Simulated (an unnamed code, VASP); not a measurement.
# Cross-check of Cu (Copper) between VASP and the unnamed code, part 2 of 2

Wanted: the spread between two codes on one cell, functional and k mesh. The cell is taken from a series of runs on this material, whose earlier steps may have relaxed, scaled, displaced or heated it; both programs get it as it stands.

VASP 6.6.1 and the unnamed code.

So far: The structure; the unnamed code: elastic constants, LDA.

## Step 3: VASP: elastic constants, LDA

Level of this step: LDA; plane waves and PAW (Cu) (VASP).

The same cell, functional (in two slightly different forms), mesh and smearing now go to VASP, with its own data sets.

Lines of VASP's logs that name or quote its potential files are left out.

Contents of INCAR:

```
SYSTEM = Cu
PREC = Accurate
ENCUT = 600
EDIFF = 1E-08
NELM = 120
ISMEAR = -1
SIGMA = 0.15
LREAL = .FALSE.
ALGO = Normal
GGA = CA
NBANDS = 11
LASPH = .TRUE.
LORBIT = 11
LWAVE = .FALSE.
LCHARG = .FALSE.
ISIF = 3
IBRION = 6
NFREE = 2
POTIM = 0.015
NSW = 1
GGA_COMPAT = .FALSE.
```

Contents of POSCAR:

```
Cu
1.0
    0.0000000000      1.8075000000      1.8075000000
    1.8075000000      0.0000000000      1.8075000000
    1.8075000000      1.8075000000      0.0000000000
Cu
1
Direct
    0.0000000000      0.0000000000      0.0000000000
```

Contents of KPOINTS:

```
Automatic mesh
0
Gamma
10 10 10
0 0 0
```

The projector-augmented-wave data sets are Cu (LDA family, release 64).

Launch:

```sh
$ mpirun -np 1 vasp_std
```

Numbers of over 12 decimals in the logs are rounded to 6 here.

Output:

```text
[banner, memory and clock lines left out]
running    1 mpi-ranks, on    1 nodes
 distrk:  each k-point on    1 cores,    1 groups
 distr:  one band on    1 cores,    1 groups

 POSCAR found type information on POSCAR Cu
 POSCAR found :  1 types and       1 ions
 LDA part: xc-table for (Slater(with rela. corr.)+CA(PZ))
 , standard interpolation
 POSCAR, INCAR and KPOINTS ok, starting setup
 FFT: planning ... GRIDC
 FFT: planning ... GRID_SOFT
 FFT: planning ... GRID
 WAVECAR not read
 entering main loop
       N       E                     dE             d eps       ncg     rms          rms(c)
DAV:   1     0.439515018875E+02    0.43952E+02   -0.58973E+03  1098   0.188E+03
DAV:   2    -0.414389024200E+01   -0.48095E+02   -0.45050E+02  1055   0.214E+02
DAV:   3    -0.566274935174E+01   -0.15189E+01   -0.14986E+01  1207   0.464E+01
DAV:   4    -0.567333542945E+01   -0.10586E-01   -0.10584E-01  1159   0.339E+00
DAV:   5    -0.567344694189E+01   -0.11151E-03   -0.11151E-03  1177   0.347E-01    0.799E+00
DAV:   6    -0.512457935071E+01    0.54887E+00   -0.16919E+01  1190   0.864E+01    0.428E+00
DAV:   7    -0.469174044589E+01    0.43284E+00   -0.27673E+00  1190   0.350E+01    0.566E-01
DAV:   8    -0.467853203981E+01    0.13208E-01   -0.66799E-03  1221   0.143E+00    0.315E-01
DAV:   9    -0.467668783460E+01    0.18442E-02   -0.97963E-03  1199   0.184E+00    0.172E-02
DAV:  10    -0.467669753155E+01   -0.96969E-05   -0.33966E-05  1495   0.992E-02    0.472E-03
DAV:  11    -0.467669972556E+01   -0.21940E-05   -0.77171E-07  1393   0.955E-03    0.740E-04
DAV:  12    -0.467669971631E+01    0.92443E-08   -0.35210E-08   792   0.316E-03
   1 F= -.46766997E+01 E0= -.46611523E+01  d E =-.310949E-01
[... from here on, the cycles between the ionic steps are left out ...]
   2 F= -.46627776E+01 E0= -.46471516E+01  d E =-.312520E-01
   3 F= -.46881044E+01 E0= -.46726647E+01  d E =-.308794E-01
   7 F= -.46881044E+01 E0= -.46726647E+01  d E =-.308794E-01
   8 F= -.46762169E+01 E0= -.46607382E+01  d E =-.309573E-01
   9 F= -.46762168E+01 E0= -.46607382E+01  d E =-.309572E-01
  10 F= -.46762169E+01 E0= -.46607382E+01  d E =-.309573E-01
  11 F= -.46762168E+01 E0= -.46607382E+01  d E =-.309572E-01
  12 F= -.46762169E+01 E0= -.46607382E+01  d E =-.309572E-01
  13 F= -.46762168E+01 E0= -.46607382E+01  d E =-.309572E-01
  14 F= -.46767008E+01 E0= -.46611533E+01  d E =-.310951E-01
 Finite differences progress:
  Degree of freedom:   7/  7
  Displacement:        1/  2
  Total:              13/ 14
 bond charge predicted
       N       E                     dE             d eps       ncg     rms          rms(c)
DAV:   1    -0.467435643754E+01    0.23443E-02   -0.48932E+00  1184   0.185E+01    0.153E-01
DAV:   2    -0.467728682252E+01   -0.29304E-02   -0.36233E-02  1046   0.221E+00    0.102E-01
DAV:   3    -0.467693373005E+01    0.35309E-03   -0.12966E-03  1311   0.619E-01    0.655E-02
DAV:   4    -0.467670706458E+01    0.22667E-03   -0.44093E-04  1282   0.207E-01    0.196E-02
DAV:   5    -0.467670054594E+01    0.65186E-05   -0.58973E-05  1240   0.156E-01    0.306E-03
DAV:   6    -0.467670078090E+01   -0.23496E-06   -0.57801E-07  1498   0.122E-02    0.120E-03
DAV:   7    -0.467670078036E+01    0.54047E-09   -0.11516E-07  1115   0.698E-03    0.209E-04
DAV:   8    -0.467670078226E+01   -0.19015E-08   -0.41733E-09   640   0.131E-03
  15 F= -.46767008E+01 E0= -.46611533E+01  d E =-.310950E-01
 Finite differences progress:
  Degree of freedom:   7/  7
  Displacement:        2/  2
  Total:              14/ 14
```

From OUTCAR (step 3):

```text
ion  position               nearest neighbor table
   1  0.000  0.000  0.000-

  LATTYP: Found a face centered cubic cell.
 ALAT       =     3.6150000000

 Subroutine GETGRP returns: Found 48 space group operations
 (whereof 48 operations were pure point group operations)

The static configuration has the point symmetry O_h .

 Found     47 irreducible k-points:

   k-points           NKPTS =     47   k-points in BZ     NKDIM =     47   number of bands    NBANDS=     11

   dimension x,y,z NGX =    20 NGY =   20 NGZ =   20
   dimension x,y,z NGXF=    40 NGYF=   40 NGZF=   40

   ENCUT  =  600.0 eV  44.10 Ry    6.64 a.u.   5.11  5.11  5.11*2*pi/ulx,y,z

   NELECT =      11.0000    total number of electrons

 k-points in reciprocal lattice and weights: Automatic mesh
   0.00000000  0.00000000  0.00000000       0.001
   0.10000000  0.00000000  0.00000000       0.008
   0.20000000  0.00000000  0.00000000       0.008
   0.30000000  0.00000000  0.00000000       0.008
   0.40000000  0.00000000  0.00000000       0.008
   0.50000000  0.00000000  0.00000000       0.004
   0.10000000  0.10000000  0.00000000       0.006
   0.20000000  0.10000000  0.00000000       0.024
   0.30000000  0.10000000  0.00000000       0.024
[...]
-0.30000000  0.40000000  0.20000000       0.024
  -0.30000000  0.50000000  0.20000000       0.012

 average (electrostatic) potential at core
       1 -64.6086

 E-fermi :   7.2773

 k-point     1 :       0.0000    0.0000    0.0000
  band No.  band energies     occupation
    ...
      2       4.2537      2.00000
      3       4.2537      2.00000
      4       4.2537      2.00000
      5       5.0910      2.00000
      6       5.0910      2.00000
      7      30.0238      0.00000
      8      32.4825      0.00000
      9      32.4825      0.00000
     10      32.4825      0.00000
     11      35.0196      0.00000

 k-point     2 :       0.1000    0.0000    0.0000
  band No.  band energies     occupation
    ...
      2       4.1808      2.00000
      3       4.3184      2.00000
      4       4.3184      2.00000
      5       5.0683      2.00000
      6       5.0683      2.00000
      7      27.4124      0.00000
      8      30.7203      0.00000
      9      31.5904      0.00000
     10      31.5904      0.00000
     11      36.4063      0.00000

 k-point     3 :       0.2000    0.0000    0.0000
  band No.  band energies     occupation
    ...
      2       4.0359      2.00000
      3       4.4165      2.00000
      4       4.4165      2.00000
      5       5.0892      2.00000
      6       5.0892      2.00000
      7      22.2520      0.00000
      8      30.2597      0.00000
      9      30.4797      0.00000
     10      30.4797      0.00000
     11      36.9296      0.00000

  Total       -0.8464904     -0.8464904     -0.8464904      0.0000000     -0.0000000      0.0000000
  in kB     -114.8332581   -114.8332581   -114.8332581      0.0000000     -0.0000000      0.0000000
  external PRESSURE =    -114.8332581 kB  Pullay stress =       0.0000000 kB

  energy-cutoff  :      600.00
  volume of cell :       11.81
      direct lattice vectors                 reciprocal lattice vectors
     0.000000000  1.807500000  1.807500000    -0.276625173  0.276625173  0.276625173
     1.807500000  0.000000000  1.807500000     0.276625173 -0.276625173  0.276625173
     1.807500000  1.807500000  0.000000000     0.276625173  0.276625173 -0.276625173

 POSITION                                       TOTAL-FORCE (eV/Angst)
 -----------------------------------------------------------------------------------
     -0.01500      0.00000      0.00000         0.000000      0.000000      0.000000
 -----------------------------------------------------------------------------------
    total drift:                               -0.000096      0.000000      0.000000

  FREE ENERGIE OF THE ION-ELECTRON SYSTEM (eV)
  ---------------------------------------------------
  free  energy   TOTEN  =        -4.6767007823 eV

  energy  without entropy=       -4.6456057437  energy(sigma->0) =       -4.66115326

  SYMMETRIZED ELASTIC MODULI (kBar)
 Direction    XX          YY          ZZ          XY          YZ          ZX
 --------------------------------------------------------------------------------
 XX        1633.9230   1191.2708   1191.2708     -0.0000      0.0000      0.0000
 YY        1191.2708   1633.9230   1191.2708      0.0000      0.0000      0.0000
 ZZ        1191.2708   1191.2708   1633.9230      0.0000      0.0000     -0.0000
 XY          -0.0000      0.0000      0.0000    590.7930      0.0000      0.0000
 YZ           0.0000      0.0000      0.0000      0.0000    590.7930      0.0000
 ZX           0.0000      0.0000     -0.0000      0.0000      0.0000    590.7930
 --------------------------------------------------------------------------------

 Eigenvectors and eigenvalues of the dynamical matrix
 ----------------------------------------------------

   1 f/i=    0.000000 THz     0.000000 2PiTHz    0.000000 cm-1     0.000000 meV
             X         Y         Z           dx          dy          dz
      0.000000  0.000000  0.000000     1.000000    0.000000    0.000000

   2 f/i=    0.000000 THz     0.000000 2PiTHz    0.000000 cm-1     0.000000 meV
             X         Y         Z           dx          dy          dz
      0.000000  0.000000  0.000000     0.000000    1.000000    0.000000

   3 f/i=    0.000000 THz     0.000000 2PiTHz    0.000000 cm-1     0.000000 meV
             X         Y         Z           dx          dy          dz
      0.000000  0.000000  0.000000     0.000000    0.000000    1.000000

 ELASTIC MODULI CONTR FROM IONIC RELAXATION (kBar)
 Direction    XX          YY          ZZ          XY          YZ          ZX
 --------------------------------------------------------------------------------
 XX           0.0000      0.0000      0.0000      0.0000      0.0000      0.0000
 YY           0.0000      0.0000      0.0000      0.0000      0.0000      0.0000
 ZZ           0.0000      0.0000      0.0000      0.0000      0.0000      0.0000
 XY           0.0000      0.0000      0.0000      0.0000      0.0000      0.0000
 YZ           0.0000      0.0000      0.0000      0.0000      0.0000      0.0000
 ZX           0.0000      0.0000      0.0000      0.0000      0.0000      0.0000
 --------------------------------------------------------------------------------

 TOTAL ELASTIC MODULI (kBar)
 Direction    XX          YY          ZZ          XY          YZ          ZX
 --------------------------------------------------------------------------------
 XX        1633.9230   1191.2708   1191.2708     -0.0000      0.0000      0.0000
 YY        1191.2708   1633.9230   1191.2708      0.0000      0.0000      0.0000
 ZZ        1191.2708   1191.2708   1633.9230      0.0000      0.0000     -0.0000
 XY          -0.0000      0.0000      0.0000    590.7930      0.0000      0.0000
 YZ           0.0000      0.0000      0.0000      0.0000    590.7930      0.0000
 ZX           0.0000      0.0000     -0.0000      0.0000      0.0000    590.7930
 --------------------------------------------------------------------------------

 total charge
# of ion       s       p       d       tot
------------------------------------------
    1        0.452   0.384   9.175  10.011

[... 3 further parts left out ...]
```

The last energy, forces, stress and levels in OUTCAR belong to the last displaced cell, not to the cell of POSCAR.

Levels, forces or a CONTCAR printed for this step are those of its last displaced cell, not of the structure at rest.

## Step 4: Side by side

Known differences besides the potentials themselves: the two LDA forms differ slightly; the data sets hold 19 valence electrons in the unnamed code (on its default PAW (the set named soft_2) files) and 11 in VASP; the cutoff is 260 eV in the unnamed code and 600 eV in VASP; VASP's log shows a relativistic correction to its local exchange, the unnamed code's none; VASP takes each elastic constant from one size of strain, the unnamed code from those that its log lists; the unnamed code's log warns that its cutoff lies below the recommended one. Total energies have different zeros and are not compared.

The two programs side by side:

```tsv
quantity	unnamed code	VASP	difference
C11 (GPa)	277.9	163.4	+70.07 %
C22 (GPa)	277.9	163.4	+70.07 %
C33 (GPa)	277.9	163.4	+70.07 %
C12 (GPa)	214.5	119.1	+80.09 %
C13 (GPa)	214.5	119.1	+80.09 %
C23 (GPa)	214.5	119.1	+80.09 %
C44 (GPa)	111.7	59.1	+89.05 %
C55 (GPa)	111.7	59.1	+89.05 %
C66 (GPa)	111.7	59.1	+89.05 %
```

## Step 5: Further runs

Further runs change the set-up of one program: the unnamed code's method, potentials or start, or VASP's data sets, cutoff or form of LDA. The table gives the unnamed code less VASP for each quantity, since a change that brings one quantity closer may part another.

```tsv
run	C11 (%)	C22 (%)	C33 (%)	C12 (%)	C13 (%)	C23 (%)
as above	70	70	70	80	80	80
VASP with the data sets Cu_sv_GW and a cutoff of 700 eV	48	48	48	71	71	71
```

## Step 6: What came out

| Item | Value |
| --- | --- |
| difference in C44 (elastic constants, LDA) | 89 % |

What this shows: The difference in C44 is 89 % (elastic constants, LDA), beyond the 5 % picked in this series as the mark of a large difference. The data sets hold unlike numbers of valence electrons (19 in the unnamed code and 11 in VASP), so part of the differences comes from the potentials. Elastic constants, LDA, VASP with the data sets Cu_sv_GW and a cutoff of 700 eV: the difference in C11 goes from 70 to 48 %; the difference in C22 goes from 70 to 48 %; the difference in C33 goes from 70 to 48 %. Such differences can come from data sets, numerical settings and the points named under the comparisons, not from the functional's error against experiment.

## Correction: elastic constants of a cell under stress

The cell of VASP's elastic run in step 3 isn't at equilibrium: it stands at a pressure of -11.5 GPa. IBRION = 6 differentiates the stress times the volume, which gives the slope of stress against strain only at zero stress. Otherwise the constants that change the volume, C11 to C33, come out too low in a compressed cell and too high in a stretched one, by about the size of the stress, and VASP doesn't warn of it.

To try for the slopes directly, the cell is stretched and compressed by 1 % along x, y and z, the atoms are relaxed in each of the six cells, and the stresses are differenced. Six more cells at 0.5 % test the step. Changes to INCAR:

```diff
-ISIF = 3
+ISIF = 2
-IBRION = 6
+IBRION = 2
-NFREE = 2
-POTIM = 0.015
-NSW = 1
+NSW = 40
+KPAR = 2
+EDIFFG = -0.002
```

KPAR shares the k points among the ranks. The first run was on 1 MPI rank of Intel Xeon 6975P-C (Granite Rapids), shared host. The new runs used another build of VASP 6.6.1, on 2 MPI ranks of AMD EPYC (Zen 3) in a virtual machine, shared host. In GPa, with Cij and Cji averaged:

| constant | first run | from ±1 % | from ±0.5 % | unnamed code |
| --- | --- | --- | --- | --- |
| C11 | 163.4 | 152.8 | 152.4 | 277.9 |
| C12 | 119.1 | 107.7 | 107.6 | 214.5 |
| mean of the nine (Voigt bulk modulus) | 133.9 | 122.7 | 122.6 | 235.7 |

Halving the strain moves no constant by more than 0.4 GPa. On average the direct constants lie 11.2 GPa below the first ones, close to the 11.5 GPa expected from the pressure. The unnamed code's mean less VASP's goes from +101.8 to +112.9 GPa. The shear constants weren't repeated. Relaxing the cell to zero stress before an elastic run avoids the question.

[Lines on the potential files, build, host, timing and source positions are cut from VASP's logs without a mark.]

[Logs are printed without paths, hosts, clocks, repeated set-up lines and the standing remarks that a program may print on its own settings, such as how far it seeks lower states.]

[Hosts, paths, dates, database ids (printed as entryN), source tags and the programs' standing remarks are cut or masked in the printed files.]
